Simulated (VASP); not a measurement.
# A VASP study of Al2O3 (Corundum) (LDA): structure first, properties next, part 2 of 10

What structure and properties does LDA give Al2O3 (Corundum), and how near are they to the measured ones? The start is a cell from a database of measured crystal structures.

VASP 6.6.1, plane waves and PAW; the level of theory is named at each step.

So far. Step 2 (Full relaxation (LDA)): It ends with a largest force of 0.006 eV/Å and a pressure of 0.09 GPa. The volume lies -1.8 % from that of the database's start, which holds the thermal and zero-point expansion of its experiment. The relaxed cell has a = 4.734, c = 12.903 Å (conventional setting).

## 3. Second relaxation

Level of this step: LDA; plane waves and PAW (Al, O) (VASP).

The basis stayed that of the start cell while the cell moved. A rerun from the cell reached resets it; the error of the finite cutoff stays.

The input, INCAR:

```
SYSTEM = Al2O3
PREC = Accurate
ENCUT = 520
EDIFF = 1E-06
NELM = 100
ISMEAR = 0
SIGMA = 0.05
LREAL = .FALSE.
ALGO = Normal
GGA = CA
NBANDS = 34
LORBIT = 11
LWAVE = .FALSE.
LCHARG = .FALSE.
KPAR = 8
IBRION = 2
NSW = 60
ISIF = 3
EDIFFG = -0.01
```

The input, POSCAR:

```
Al2O3
1.0
    2.3670620062      1.3666238864      4.3008486415
   -2.3670620062      1.3666238864      4.3008486415
    0.0000000000     -2.7332477729      4.3008486415
Al O
4 6
Direct
    0.3519681835      0.3519681835      0.3519681835
    0.1480318165      0.1480318165      0.1480318165
    0.6480318165      0.6480318165      0.6480318165
    0.8519681835      0.8519681835      0.8519681835
    0.5557658886      0.9442341114      0.2500000000
    0.2500000000      0.5557658886      0.9442341114
    0.9442341114      0.2500000000      0.5557658886
    0.4442341114      0.0557658886      0.7500000000
    0.7500000000      0.4442341114      0.0557658886
    0.0557658886      0.7500000000      0.4442341114
```

The input, KPOINTS:

```
Automatic mesh
0
Gamma
6 6 6
0 0 0
```

Potentials, in the order of the species: Al and O (LDA family, release 64).

Run with:

```bash
> mpirun -np 8 vasp_std
```

Log:

```text
[banner, memory and clock lines left out]
running    8 mpi-ranks, on    1 nodes
 distrk:  each k-point on    1 cores,    8 groups
 distr:  one band on    1 cores,    1 groups

 POSCAR found type information on POSCAR AlO
 POSCAR found :  2 types and      10 ions
 [... a notice as in an earlier step ...]

 LDA part: xc-table for (Slater(with rela. corr.)+CA(PZ))
 , standard interpolation
 POSCAR, INCAR and KPOINTS ok, starting setup
 FFT: planning ... GRIDC
 FFT: planning ... GRID_SOFT
 FFT: planning ... GRID
 WAVECAR not read
 entering main loop
       N       E                     dE             d eps       ncg     rms          rms(c)
DAV:   1     0.219011602034E+03    0.21901E+03   -0.25632E+04  2176   0.135E+03
DAV:   2    -0.792902799300E+02   -0.29830E+03   -0.28784E+03  2768   0.292E+02
DAV:   3    -0.914841158607E+02   -0.12194E+02   -0.12150E+02  2806   0.605E+01
DAV:   4    -0.915735632502E+02   -0.89447E-01   -0.89389E-01  2728   0.597E+00
DAV:   5    -0.915744251215E+02   -0.86187E-03   -0.86160E-03  2726   0.583E-01    0.177E+01
DAV:   6    -0.832966394641E+02    0.82778E+01   -0.30163E+01  2664   0.292E+01    0.633E+00
DAV:   7    -0.831908014273E+02    0.10584E+00   -0.88204E-01  2670   0.465E+00    0.320E+00
DAV:   8    -0.831115228923E+02    0.79279E-01   -0.76383E-02  2696   0.207E+00    0.741E-01
DAV:   9    -0.831045449277E+02    0.69780E-02   -0.13443E-02  2800   0.612E-01    0.269E-01
DAV:  10    -0.831046068319E+02   -0.61904E-04   -0.47020E-04  2562   0.136E-01    0.642E-02
DAV:  11    -0.831045884726E+02    0.18359E-04   -0.12899E-04  2672   0.667E-02    0.261E-02
DAV:  12    -0.831045886107E+02   -0.13814E-06   -0.38660E-06  2660   0.133E-02
   1 F= -.83104589E+02 E0= -.83104589E+02  d E =-.831046E+02
 curvature:   0.00 expect dE= 0.000E+00 dE for cont linesearch  0.000E+00
 trial: gam= 0.00000 g(F)=  0.796E-05 g(S)=  0.131E-04 ort = 0.000E+00 (trialstep = 0.100E+01)
 search vector abs. value=  0.211E-04
 reached required accuracy - stopping structural energy minimisation
```

Elapsed: 8.8 s, on 8 MPI ranks of Intel Xeon 6975P-C (Granite Rapids), shared host; peak memory 1.9 GiB.

Parts of OUTCAR (step 3):

```text
  LATTYP: Found a trigonal (rhomboedric) cell.
 ALAT       =     5.0958750402
 COS(alpha) =     0.5684692727

 Found     32 irreducible k-points:

   ENCUT  =  520.0 eV  38.22 Ry    6.18 a.u.   9.47  9.47  9.47*2*pi/ulx,y,z

   NELECT =      48.0000    total number of electrons

 E-fermi :   6.3302

 k-point     1 :       0.0000    0.0000    0.0000
  band No.  band energies     occupation
    ...
     20       5.5123      2.00000
     21       5.5123      2.00000
     22       5.9914      2.00000
     23       5.9914      2.00000
     24       6.0325      2.00000
     25      12.4364      0.00000
     26      15.0986      0.00000
     27      16.7909      0.00000
     28      17.5560      0.00000
     29      17.5560      0.00000
    ...

 k-point     2 :       0.1667    0.0000    0.0000
  band No.  band energies     occupation
    ...
     20       5.1376      2.00000
     21       5.3148      2.00000
     22       5.6784      2.00000
     23       5.9496      2.00000
     24       5.9802      2.00000
     25      13.0520      0.00000
     26      15.6091      0.00000
     27      16.3643      0.00000
     28      17.1134      0.00000
     29      17.3006      0.00000
    ...

  Total        0.0353441      0.0353441      0.0147635     -0.0000000     -0.0000000      0.0000000
  in kB        0.6783647      0.6783647      0.2833576     -0.0000000     -0.0000000      0.0000000
  external PRESSURE =       0.5466957 kB  Pullay stress =       0.0000000 kB

  energy-cutoff  :      520.00
  volume of cell :       83.48
      direct lattice vectors                 reciprocal lattice vectors
     2.367062006  1.366623886  4.300848642     0.211232320  0.121955037  0.077504084
    -2.367062006  1.366623886  4.300848642    -0.211232320  0.121955037  0.077504084
     0.000000000 -2.733247773  4.300848642     0.000000000 -0.243910074  0.077504084

 POSITION                                       TOTAL-FORCE (eV/Angst)
 -----------------------------------------------------------------------------------
      0.00000     -0.00000      4.54129        -0.000000     -0.000000      0.006411
      0.00000     -0.00000      1.90999        -0.000000      0.000000     -0.006411
      0.00000     -0.00000      8.36126        -0.000000      0.000000     -0.006411
      0.00000     -0.00000     10.99256        -0.000000     -0.000000      0.006411
     -0.91953      1.36662      7.52649         0.000332      0.000000      0.000000
     -0.72377     -1.47965      7.52649        -0.000166      0.000288      0.000000
      1.64330      0.11302      7.52649        -0.000166     -0.000288      0.000000
      0.91953     -1.36662      5.37606        -0.000332      0.000000      0.000000
      0.72377      1.47965      5.37606         0.000166     -0.000288      0.000000
     -1.64330     -0.11302      5.37606         0.000166      0.000288      0.000000
 -----------------------------------------------------------------------------------
    total drift:                                0.000000      0.000000     -0.000000

  FREE ENERGIE OF THE ION-ELECTRON SYSTEM (eV)
  ---------------------------------------------------
  free  energy   TOTEN  =       -83.1045886107 eV

  energy  without entropy=      -83.1045886107  energy(sigma->0) =      -83.10458861

 total charge
# of ion       s       p       d       tot
------------------------------------------
    1        0.321   0.425   0.000   0.746
    2        0.321   0.425   0.000   0.746
    3        0.321   0.425   0.000   0.746
    4        0.321   0.425   0.000   0.746
    5        1.537   3.637   0.000   5.173
    6        1.537   3.637   0.000   5.173
    7        1.537   3.637   0.000   5.173
    8        1.537   3.637   0.000   5.173
    9        1.537   3.637   0.000   5.173
   10        1.537   3.637   0.000   5.173
--------------------------------------------------
tot         10.504  23.519   0.000  34.023

[... 5 parts as in an earlier step ...]

[... 7 further parts left out ...]
```

Little changed from the start: no atom moved by 0.005 Å and no cell edge by 0.1 %.

Numbers from this step:

- free energy (TOTEN): -83.1046 eV
- pressure: 0.05467 GPa
- SCF cycles over all ionic steps: 12

It ends with a largest force of 0.006 eV/Å and a pressure of 0.05 GPa. The volume moved by under 0.01 %: the run met its threshold at the first step.

## 4. Density, ELF and potential (LDA)

The relaxed cell gets a fresh self-consistent run, on a basis set for its own volume, to fix the density and to check the remaining stress.

INCAR: that of step 3 with these lines changed.

```diff
@@ -13,7 +13,5 @@
 LWAVE = .FALSE.
-LCHARG = .FALSE.
-KPAR = 8
-IBRION = 2
-NSW = 60
-ISIF = 3
-EDIFFG = -0.01
+LCHARG = .TRUE.
+ISIF = 2
+LELF = .TRUE.
+LVHAR = .TRUE.
```

POSCAR is that of step 3.

KPOINTS is that of step 3.

Run with:

```bash
> mpirun -np 8 vasp_std
```

Log:

```text
[banner, memory and clock lines left out]
running    8 mpi-ranks, on    1 nodes
 distrk:  each k-point on    8 cores,    1 groups
 distr:  one band on    1 cores,    8 groups

 POSCAR found type information on POSCAR AlO
 POSCAR found :  2 types and      10 ions
 [... a notice as in an earlier step ...]

 LDA part: xc-table for (Slater(with rela. corr.)+CA(PZ))
 , standard interpolation
|                                                                             |
|           W    W    AA    RRRRR   N    N  II  N    N   GGGG   !!!           |
|           W    W   A  A   R    R  NN   N  II  NN   N  G    G  !!!           |
|           W    W  A    A  R    R  N N  N  II  N N  N  G       !!!           |
|           W WW W  AAAAAA  RRRRR   N  N N  II  N  N N  G  GGG   !            |
|           WW  WW  A    A  R   R   N   NN  II  N   NN  G    G                |
|           W    W  A    A  R    R  N    N  II  N    N   GGGG   !!!           |
|                                                                             |
|     The number of bands has been changed from the values supplied in [...]  |
|     The orbitals not found in the WAVECAR file will be initialized with     |
|     random numbers, which is usually adequate. For correlated               |
|     calculations, however, you should redo the groundstate calculation.     |
|     I found NBANDS = 34. Now, NBANDS = 40.                                  |
|                                                                             |

 POSCAR, INCAR and KPOINTS ok, starting setup
 FFT: planning ... GRIDC
 FFT: planning ... GRID_SOFT
 FFT: planning ... GRID
 WAVECAR not read
 entering main loop
       N       E                     dE             d eps       ncg     rms          rms(c)
DAV:   1     0.192315643267E+03    0.19232E+03   -0.24925E+04  2568   0.115E+03
DAV:   2    -0.801947321254E+02   -0.27251E+03   -0.26279E+03  3104   0.262E+02
DAV:   3    -0.915019107890E+02   -0.11307E+02   -0.11265E+02  3352   0.517E+01
DAV:   4    -0.915738300537E+02   -0.71919E-01   -0.71893E-01  3128   0.477E+00
DAV:   5    -0.915744306109E+02   -0.60056E-03   -0.60053E-03  3168   0.426E-01    0.177E+01
DAV:   6    -0.832876145802E+02    0.82868E+01   -0.21637E+01  3192   0.248E+01    0.625E+00
DAV:   7    -0.831937404183E+02    0.93874E-01   -0.91372E-01  3160   0.428E+00    0.326E+00
DAV:   8    -0.831117200475E+02    0.82020E-01   -0.84379E-02  3128   0.194E+00    0.725E-01
DAV:   9    -0.831045266742E+02    0.71934E-02   -0.10949E-02  3312   0.544E-01    0.270E-01
DAV:  10    -0.831046105984E+02   -0.83924E-04   -0.61199E-04  2976   0.128E-01    0.727E-02
DAV:  11    -0.831045884816E+02    0.22117E-04   -0.11848E-04  3120   0.615E-02    0.262E-02
DAV:  12    -0.831045886447E+02   -0.16305E-06   -0.36075E-06  3072   0.115E-02
   1 F= -.83104589E+02 E0= -.83104589E+02  d E =-.134807E-18
```

Wall time 9 s (8 MPI ranks); peak memory 1.1 GiB; 67 s of CPU time.

From OUTCAR (step 4):

```text
 Found     32 irreducible k-points:

   k-points           NKPTS =     32   k-points in BZ     NKDIM =     32   number of bands    NBANDS=     40

   NELECT =      48.0000    total number of electrons

 E-fermi :   6.3262

 k-point     2 :       0.1667    0.0000    0.0000
  band No.  band energies     occupation
    ...
     20       5.1376      2.00000
     21       5.3148      2.00000
     22       5.6784      2.00000
     23       5.9496      2.00000
     24       5.9802      2.00000
     25      13.0520      0.00000
     26      15.6091      0.00000
     27      16.3643      0.00000
     28      17.1135      0.00000
     29      17.3006      0.00000
    ...

 k-point     3 :       0.3333    0.0000    0.0000
  band No.  band energies     occupation
    ...
     20       4.6452      2.00000
     21       5.1514      2.00000
     22       5.4672      2.00000
     23       5.7943      2.00000
     24       5.8395      2.00000
     25      14.3311      0.00000
     26      15.8372      0.00000
     27      16.1005      0.00000
     28      16.6003      0.00000
     29      16.8706      0.00000
    ...

  Total        0.0348879      0.0348879      0.0144030     -0.0000000     -0.0000000      0.0000000
  in kB        0.6696087      0.6696087      0.2764395     -0.0000000     -0.0000000      0.0000000
  external PRESSURE =       0.5385523 kB  Pullay stress =       0.0000000 kB

 POSITION                                       TOTAL-FORCE (eV/Angst)
 -----------------------------------------------------------------------------------
      0.00000     -0.00000      4.54129        -0.000000     -0.000000      0.006425
      0.00000     -0.00000      1.90999        -0.000000      0.000000     -0.006425
      0.00000     -0.00000      8.36126        -0.000000      0.000000     -0.006425
      0.00000     -0.00000     10.99256        -0.000000     -0.000000      0.006425
     -0.91953      1.36662      7.52649         0.000361     -0.000000     -0.000000
     -0.72377     -1.47965      7.52649        -0.000180      0.000312     -0.000000
      1.64330      0.11302      7.52649        -0.000180     -0.000312     -0.000000
      0.91953     -1.36662      5.37606        -0.000361     -0.000000     -0.000000
      0.72377      1.47965      5.37606         0.000180     -0.000312     -0.000000
     -1.64330     -0.11302      5.37606         0.000180      0.000312     -0.000000
 -----------------------------------------------------------------------------------
    total drift:                                0.000000      0.000000     -0.000000

  FREE ENERGIE OF THE ION-ELECTRON SYSTEM (eV)
  ---------------------------------------------------
  free  energy   TOTEN  =       -83.1045886447 eV

  energy  without entropy=      -83.1045886447  energy(sigma->0) =      -83.10458864

[... 12 parts as in an earlier step ...]

[... 2 further parts left out ...]
```

Numbers from this step:

* SCF cycles: 12
* bands: 40
* Fermi energy: 6.326 eV
* pressure: 0.05386 GPa

Valence electrons inside each PAW sphere by angular momentum. Sphere charges, by row:

| atom | s (e) | p (e) | d (e) | tot (e) |
| --- | --- | --- | --- | --- |
| Al1 | 0.321 | 0.425 | 0 | 0.746 |
| Al2 | 0.321 | 0.425 | 0 | 0.746 |
| Al3 | 0.321 | 0.425 | 0 | 0.746 |
| Al4 | 0.321 | 0.425 | 0 | 0.746 |
| O5 | 1.537 | 3.637 | 0 | 5.173 |
| O6 | 1.537 | 3.637 | 0 | 5.173 |
| O7 | 1.537 | 3.637 | 0 | 5.173 |
| O8 | 1.537 | 3.637 | 0 | 5.173 |
| O9 | 1.537 | 3.637 | 0 | 5.173 |
| O10 | 1.537 | 3.637 | 0 | 5.173 |

ELF in the ac plane of the conventional cell at fractional y = 0.000, with atoms of Al and O within 0.2 Å of it. It is the smooth field of the valence electrons, not physical close to the nuclei.

Ten even steps from '0' (0.01) to '9' (0.84), each cell a mean:
```
01368873110000
03897797200011
04898897100100
00356652122210
01111113688861
11100027977972
11100027988972
00112212467641
01578874111100
04997797200110
03798896100000
00246652221000
00000125887520
01100049869961
00100048979971
00222114666420
03788752111110
15986895100111
14997884000111
02677531221100
00111026887630
01100059869971
00000048889851
00011223665310
```
Columns run along a (4.7 Å), rows up along c (12.9 Å), edges of the conventional cell, whose origin can differ from the input's. Atoms in or near the plane, at fractional coordinates: Al at (0.00, 0.35), Al at (0.00, 0.15), Al at (0.00, 0.65), Al at (0.00, 0.85), O at (0.31, 0.25), O at (0.33, 0.92), O at (0.36, 0.58), O at (0.69, 0.75), O at (0.67, 0.08), O at (0.64, 0.42).

Valence density in the ac plane of the conventional cell at fractional y = 0.000, with atoms of Al and O within 0.2 Å of it. It is the smooth field of the valence electrons, not physical close to the nuclei.

Ten even steps from '_' (0.0 e/Å³) to '@' (6.6 e/Å³), each cell a mean:
```
________......______________
______--%%%%==______________
______::****--______________
____________________________
__________________......____
________________--@@%%--____
________________::****::____
____________________________
________......______________
______--%%%%==______________
______::++**--______________
____________________________
________________......______
______________::**@@++..____
______________..++##==..____
____________________________
______..::..________________
____..**@@**..______________
____..==##==..______________
____________________________
________________..::..______
______________::**@@++..____
______________..++##==..____
____________________________
```
Columns run along a (4.7 Å), rows up along c (12.9 Å), edges of the conventional cell, whose origin can differ from the input's. Atoms in or near the plane, at fractional coordinates: Al at (0.00, 0.35), Al at (0.00, 0.15), Al at (0.00, 0.65), Al at (0.00, 0.85), O at (0.31, 0.25), O at (0.33, 0.92), O at (0.36, 0.58), O at (0.69, 0.75), O at (0.67, 0.08), O at (0.64, 0.42).

Electrostatic potential energy in the ac plane of the conventional cell at fractional y = 0.000, with atoms of Al and O within 0.2 Å of it. With pseudopotentials it is smooth inside the atoms' cores, unlike the true potential.

Values in eV, 24 rows by 14 columns, each cell a mean:
```
  4   5   5   3  -5  -7  -1   1   2   4   5   5   5   5
 -5  -2   1 -17 -49 -50 -27   1   4   4   4   3   0  -4
-53 -34  -9 -13 -38 -40 -16   3   5   4   2  -3 -20 -47
-72 -60 -18  -2   1   1   3   4   4   4   1  -6 -39 -71
-41 -25  -6   1   4   4   4   3   1  -7  -8  -4 -14 -35
 -3  -1   2   4   5   4   4   2 -25 -49 -49 -23  -1  -2
 -8  -4   0   3   4   4   4   2 -16 -41 -41 -15  -3  -7
-58 -40 -10   0   3   4   4   3   3   1   0  -4 -23 -52
-72 -59 -17  -3  -6  -7   1   4   4   4   1  -6 -38 -70
-34 -20  -5 -19 -49 -49 -26   2   5   4   3  -1 -11 -29
  0   1   2  -9 -38 -41 -17   1   3   4   5   4   2   0
  5   5   6   5   2   0   1   1   2   4   5   6   6   5
  4   5   5   5   4   3   2   0  -4  -8   0   5   5   5
 -5  -2   2   4   5   4   3  -8 -44 -50 -38  -2   0  -4
-53 -34  -8   0   4   5   4  -2 -32 -41 -27  -6 -19 -46
-72 -60 -18  -1   3   4   4   4   2   1   0  -6 -39 -71
-41 -25  -6  -5  -9  -3   2   3   4   4   3  -2 -14 -35
 -3  -1  -6 -43 -49 -44  -6   3   4   4   4   3   0  -2
 -8  -4  -5 -31 -43 -32  -2   3   4   4   4   2  -2  -7
-58 -40 -10  -1   0   2   3   4   4   4   2  -3 -23 -52
-72 -59 -17  -1   3   4   4   3  -3  -8  -4  -6 -37 -70
-34 -20  -4   2   4   5   4  -6 -44 -50 -38  -6 -11 -29
  0   1   3   5   5   4   3  -4 -33 -42 -26   0   2   1
  5   5   6   6   4   3   2   1   1   1   4   5   6   5
```
Columns run along a (4.7 Å; values clipped at the 3rd and 97th percentile), rows up along c (12.9 Å), edges of the conventional cell, whose origin can differ from the input's. Atoms in or near the plane, at fractional coordinates: Al at (0.00, 0.35), Al at (0.00, 0.15), Al at (0.00, 0.65), Al at (0.00, 0.85), O at (0.31, 0.25), O at (0.33, 0.92), O at (0.36, 0.58), O at (0.69, 0.75), O at (0.67, 0.08), O at (0.64, 0.42).

In this run the pressure is 0.05 GPa, small enough to go on.

(Part 2 of 10 ends here.)

[Lines on the potential files, build, host, timing and source positions are cut from VASP's logs without a mark.]

[Logs are printed without paths, hosts, clocks, repeated set-up lines and the standing remarks that a program may print on its own settings, such as how far it seeks lower states.]

[Hosts, paths, dates, database ids (printed as entryN), source tags and the programs' standing remarks are cut or masked in the printed files.]
